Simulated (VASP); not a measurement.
Runs of VASP 6.6.1 on MgSe. The typed cell holds 8 atoms: a = 4.149 Å, b = 8.434 Å, c = 8.348 Å, α = 60.32°, β = 60.98°, γ = 61.44°. The cell was built by a generator and needn't be a form met in nature.

```csv
task,cell,k mesh,gap on the mesh (eV),pressure (GPa),relaxed volume (Å³/atom),largest force (eV/Å)
relaxation of cell and atoms,relaxed,5 × 5 × 5,2.54,0.0,(b),0.03
single point,"Fm-3m, 20.84 Å³/atom",5 × 5 × 5,1.75,0.0,-,-
single point,"F-43m, 26.9 Å³/atom",5 × 5 × 5,2.54,0.1,-,-
relaxation of cell and atoms,relaxed,5 × 5 × 3,2.56,0.0,(a),0.03
single point,"P6_3mc, 26.9 Å³/atom",5 × 5 × 3,2.56,0.0,-,0.01
```

Alike in all rows: level PBE; potentials or basis VASP PAW PBE potentials, release 64 (Mg, Se); no spin polarisation; cutoff (eV) 520; smearing gaussian 0.05 eV.

Task: Fill in the values left out.

Result: (a) 26.89; (b) 26.90.

Caveats: an odd mesh through Γ misses points on the zone boundary, where band edges often lie (some runs); the run breaks the cell's symmetry a little (some runs).

A k mesh can miss the band edges, and the runs leave out spin-orbit coupling on Se.

Wall time of the runs with 8 atoms in the input: PBE single point (3 runs), 10 to 14 s each; PBE cell relaxation (2 runs), 2.6 to 2.9 min each. They ran on 4 MPI ranks of Intel Xeon 6975P-C (Granite Rapids). Launch command: `mpirun -np 4 vasp_std > vasp.out`. This isn't a like-for-like benchmark. The hosts were shared, so the times are rough.

Checking the settings:

The output of the VASP runs behind these results holds a warning:

```
You have a (more or less) 'small supercell' and for smaller cells
it is recommended to use the reciprocal-space projection scheme!
The real-space optimization is not efficient for small cells and it
is also less accurate ...
Therefore, set LREAL=.FALSE. in the INCAR file.
```

LREAL evaluates the projectors on a real-space grid. That approximation is meant to save time in large cells, and LREAL = .FALSE. avoids its error.

Each run in the table below was done again with the change shown and all else as before. The warning no longer appears.

| run | change | quantity | first run | second run |
| --- | --- | --- | --- | --- |
| MgSe, PBE, 5×5×5 mesh, relaxed cell, input cell of 26.35 Å³ per atom | LREAL Auto → .FALSE. | relaxed volume per atom (Å³) | 26.90 | 26.93 |
| MgSe, PBE, 5×5×3 mesh, relaxed cell, input cell of 26.05 Å³ per atom | LREAL Auto → .FALSE. | relaxed volume per atom (Å³) | 26.89 | 26.88 |
| MgSe, PBE, 5×5×5 mesh, fixed geometry, input cell of 26.90 Å³ per atom | LREAL Auto → .FALSE. | gap on the k mesh (eV) | 2.54 | 2.54 |
| MgSe, PBE, 5×5×3 mesh, fixed geometry, input cell of 26.90 Å³ per atom | LREAL Auto → .FALSE. | gap on the k mesh (eV) | 2.56 | 2.56 |
| MgSe, PBE, 5×5×5 mesh, fixed geometry, input cell of 20.84 Å³ per atom | LREAL Auto → .FALSE. | gap on the k mesh (eV) | 1.75 | 1.75 |

The values in the table hardly move, which could only be known by checking.

All runs used VASP 6.6.1, the later ones in a build with local bug fixes. The second runs took 25 s to 20 min each on one core of an Intel Xeon, on a shared host.
